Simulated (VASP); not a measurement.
Runs of VASP 6.6.1 on SbW2. It takes space group Fm-3m (No. 225, cubic). The conventional cell has a = 6.266 Å, b = 6.266 Å, c = 6.266 Å, α = 90.00°, β = 90.00°, γ = 90.00°. Around Sb (site symmetry m-3m) lie 8 W at 2.71 Å. Around W (site symmetry -43m) lie 4 Sb at 2.71 Å. The cell comes from a database or a generator and needn't be the stable form of this composition.

```csv
task,level,potentials or basis,cell,k mesh,cutoff (eV),smearing,pressure (GPa),V0 (Å³/atom)
band structure,r2SCAN,"VASP PAW PBE potentials, release 64 (Sb, W_sv)",as given,5 × 5 × 5,520,fermi-dirac 0.05 eV,(a),-
relaxation of cell and atoms,BLYP,"VASP PAW PBE potentials, release 64 (Sb, W_sv)",relaxed,7 × 7 × 7,600,fermi-dirac 0.05 eV,0.0,(b)
relaxation of cell and atoms,LDA,"VASP PAW LDA potentials, release 64 (Sb, W_sv)",relaxed,7 × 7 × 7,600,fermi-dirac 0.05 eV,0.0,19.58
relaxation of cell and atoms,PBE,"VASP PAW PBE potentials, release 64 (Sb, W_sv)",relaxed,7 × 7 × 7,600,methfessel-paxton 0.1 eV,0.0,20.52
relaxation of cell and atoms,revPBE,"VASP PAW PBE potentials, release 64 (Sb, W_sv)",relaxed,7 × 7 × 7,600,fermi-dirac 0.05 eV,0.0,20.74
relaxation of cell and atoms,vdW-DF-cx,"VASP PAW PBE potentials, release 64 (Sb, W_sv)",relaxed,7 × 7 × 7,600,fermi-dirac 0.05 eV,-0.1,20.05
```

Alike in all rows: no spin polarisation.

Task: Estimate the missing entries.

Result: (a) -1.9; (b) 21.55.

Caveats: the PAW data sets were made with another functional, which shifts forces and pressure a little (some runs).

Wall-clock times with 3 atoms in the input: PBE cell relaxation, 35 s; revPBE cell relaxation, 43 s; LDA cell relaxation, 56 s; BLYP cell relaxation, 1.8 min; vdW-DF-cx cell relaxation, 3.4 min; r2SCAN band structure, 6.5 min. They ran on one MPI rank of Intel Xeon 6975P-C (Granite Rapids) or Intel Xeon Platinum 8559C (Emerald Rapids). Launch command: `mpirun -np 1 vasp_std > vasp.out`. Each time covers all that its run computed. The hosts were shared with other jobs, which can slow a run.

Refining the calculation:

The output of some of the VASP runs behind these results holds a warning:

```
Your highest band is occupied at some k-points! Unless you are
performing a calculation for an insulator or semiconductor, without
unoccupied bands, you have included TOO FEW BANDS!! Please increase
the parameter NBANDS in file INCAR to ensure that the highest band
is unoccupied at all k-points. It is always recommended to include
a few unoccupied bands to accelerate the convergence of
molecular-dynamics runs (even for insulators or semiconductors),
since the presence of unoccupied bands improves wavefunction
prediction and helps to suppress 'band-crossings'.
```

With so few bands the highest one wasn't always empty. A run without an empty band can't tell whether further states should be occupied, and if they should, its results are off.

The runs in the next table were repeated with the change shown and all else as before. The warning no longer appears. No other runs are compared here.

| run | change | quantity | first run | second run |
| --- | --- | --- | --- | --- |
| SbW2, LDA, 7×7×7 mesh | NBANDS default → 28 | relaxed volume per atom (Å³) | 19.58 | 19.59 |
| SbW2, BLYP, 7×7×7 mesh | NBANDS default → 28 | relaxed volume per atom (Å³) | 21.55 | 21.55 |
| SbW2, vdW-DF-cx, 7×7×7 mesh | NBANDS default → 28 | relaxed volume per atom (Å³) | 20.05 | 20.05 |
| SbW2, PBE, 7×7×7 mesh | NBANDS default → 28 | relaxed volume per atom (Å³) | 20.52 | 20.52 |
| SbW2, revPBE, 7×7×7 mesh | NBANDS default → 28 | relaxed volume per atom (Å³) | 20.74 | 20.74 |

The values in the table hardly move, which could only be known by checking.

All runs used VASP 6.6.1, the later ones in a build with local bug fixes. The second runs took 50 s to 11 min each on one core of an Intel Xeon, on a shared host.
